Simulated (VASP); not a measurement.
# GaN: GW0, energies updated in G, by functional

GaN, Fm-3m (no. 225), 2 atoms in the cell.

| Functional | Quasiparticle gap on the mesh (eV) | Gap of the starting point on the mesh (eV) | Quasiparticle gap at the zone centre (eV) | Starting gap at the zone centre (eV) | Correction of the gap between the band edges on the mesh (eV) | Time (s) |
|---|---|---|---|---|---|---|
| LDA | 1.52 | 0.30 | 3.43 | 2.41 | 1.22 | 47 |
| PBE | 1.49 | 0.48 | 3.44 | 2.33 | 1.00 | 52 |
| PBEsol | 1.58 | 0.40 | 3.46 | 2.34 | 1.18 | 49 |
| r2SCAN | 1.70 | 1.01 | 3.69 | 2.87 | 0.69 | 55 |
| HSE06 | 1.99 | 1.84 | 3.91 | 3.70 | 0.14 | 154 |
| PBE0 | 2.15 | 2.59 | 4.09 | 4.46 | -0.44 | 128 |
| B3LYP | 1.81 | 2.07 | 3.90 | 4.11 | -0.25 | 161 |
| HSE03 | 1.93 | 1.58 | 3.85 | 3.43 | 0.35 | 146 |

Limits: the mesh is coarse: the screening isn't converged, and the gap may still move by about 0.1 eV.

## Input of the first row

INCAR.step1:
```
SYSTEM = GaN
PREC     = Accurate       ! precision mode
ENCUT    = 500            ! plane-wave cutoff, eV
ISMEAR   = 0              ! smearing method
SIGMA    = 0.05           ! smearing width, eV
LASPH    = .TRUE.         ! aspherical terms in the spheres
LREAL    = .FALSE.        ! projectors in reciprocal space
GGA      = CA             ! functional
ALGO     = Normal         ! electronic algorithm
EDIFF    = 1E-8           ! SCF threshold, eV
NELM     = 150            ! most SCF steps
LWAVE    = .TRUE.         ! write WAVECAR
LCHARG   = .FALSE.        ! write CHGCAR
KPAR     = 4             
```

INCAR.step2, as INCAR.step1 but for:
```
- ALGO = Normal
- NELM = 150
+ ALGO = Exact
+ NELM = 1
+ ISTART = 1
+ NBANDS = 132
+ LOPTICS = .TRUE.
```

INCAR.step3, as INCAR.step2 but for:
```
- ALGO = Exact
- NELM = 1
- EDIFF = 1E-8
- LWAVE = .TRUE.
- LOPTICS = .TRUE.
+ ALGO = EVGW0
+ NBANDSGW = 17
+ ENCUTGW = 200
+ NOMEGA = 48
+ PRECFOCK = Fast
+ LWAVE = .FALSE.
+ NELMGW = 4
```

KPOINTS:
```
k-points
0
Gamma
  4 4 4
```

POSCAR:
```
GaN
1.0
    0.0000000000      2.1352350000      2.1352350000
    2.1352350000      0.0000000000      2.1352350000
    2.1352350000      2.1352350000      0.0000000000
Ga N
1 1
Direct
    0.0000000000      0.0000000000      0.0000000000
    0.5000000000      0.5000000000      0.5000000000
```

Commands (each step's output is kept before the next begins):
```
cat potpaw_LDA.64/Ga_d_GW/POTCAR potpaw_LDA.64/N_GW/POTCAR > POTCAR
cp INCAR.step1 INCAR
mpirun -np 4 vasp_std > vasp.out
cp INCAR.step2 INCAR
mpirun -np 4 vasp_std > vasp.out
cp INCAR.step3 INCAR
mpirun -np 4 vasp_std > vasp.out
```

Changes of row 4 against the first:
```
(all steps)
- GGA = CA
+ METAGGA = R2SCAN
+ LMIXTAU = True
- cat potpaw_LDA.64/Ga_d_GW/POTCAR potpaw_LDA.64/N_GW/POTCAR > POTCAR
+ cat potpaw_PBE.64/Ga_d_GW/POTCAR potpaw_PBE.64/N_GW/POTCAR > POTCAR
```

VASP 6.6.1 took 47 s on 4 cores (Intel Xeon 6975P-C (Granite Rapids)), a shared host.

Follow-up:

The output of some of the VASP runs behind these results holds a warning:

```
Automatic setting of frequency mesh for GW failed. Frequency mesh
properly not suitable for determining QP energies. Consider
increasing number of kpoints.
```

The frequency grid is too coarse. The warning speaks of k-points, but it appears when OMEGAMAX/NOMEGA is more than about half the Kohn–Sham gap, and a denser frequency grid ends it on the same k mesh.

Each run in the table below was done again with the change shown and all else as before, and then once more to test whether that is enough. The warning no longer appears. No other runs are compared here.

| run | change | quantity | first run | second run | third run |
| --- | --- | --- | --- | --- | --- |
| GaN, LDA, 4×4×4 mesh | NOMEGA 48 → 224, OMEGAMAX default → 30, then NOMEGA 336 | quasiparticle gap (eV) | 1.52 | 1.49 | 1.48 |
| GaN, PBEsol, 4×4×4 mesh | NOMEGA 48 → 176, OMEGAMAX default → 30, then NOMEGA 272 | quasiparticle gap (eV) | 1.58 | 1.55 | 1.53 |
| GaN, PBE, 4×4×4 mesh | NOMEGA 48 → 144, OMEGAMAX default → 30, then NOMEGA 240 | quasiparticle gap (eV) | 1.49 | 1.46 | 1.44 |

The first change moves the values by up to 0.03 eV, and the next by up to 0.02 eV, which is a guide to the uncertainty that this setting still leaves. The k mesh, the bands and the response cutoff are unchanged, so this says nothing about their convergence.

All runs used VASP 6.6.1, the later ones in a build with local bug fixes that don't change this comparison. The second runs took 177 s to 257 s each on one core of an Intel Xeon, on a shared host.
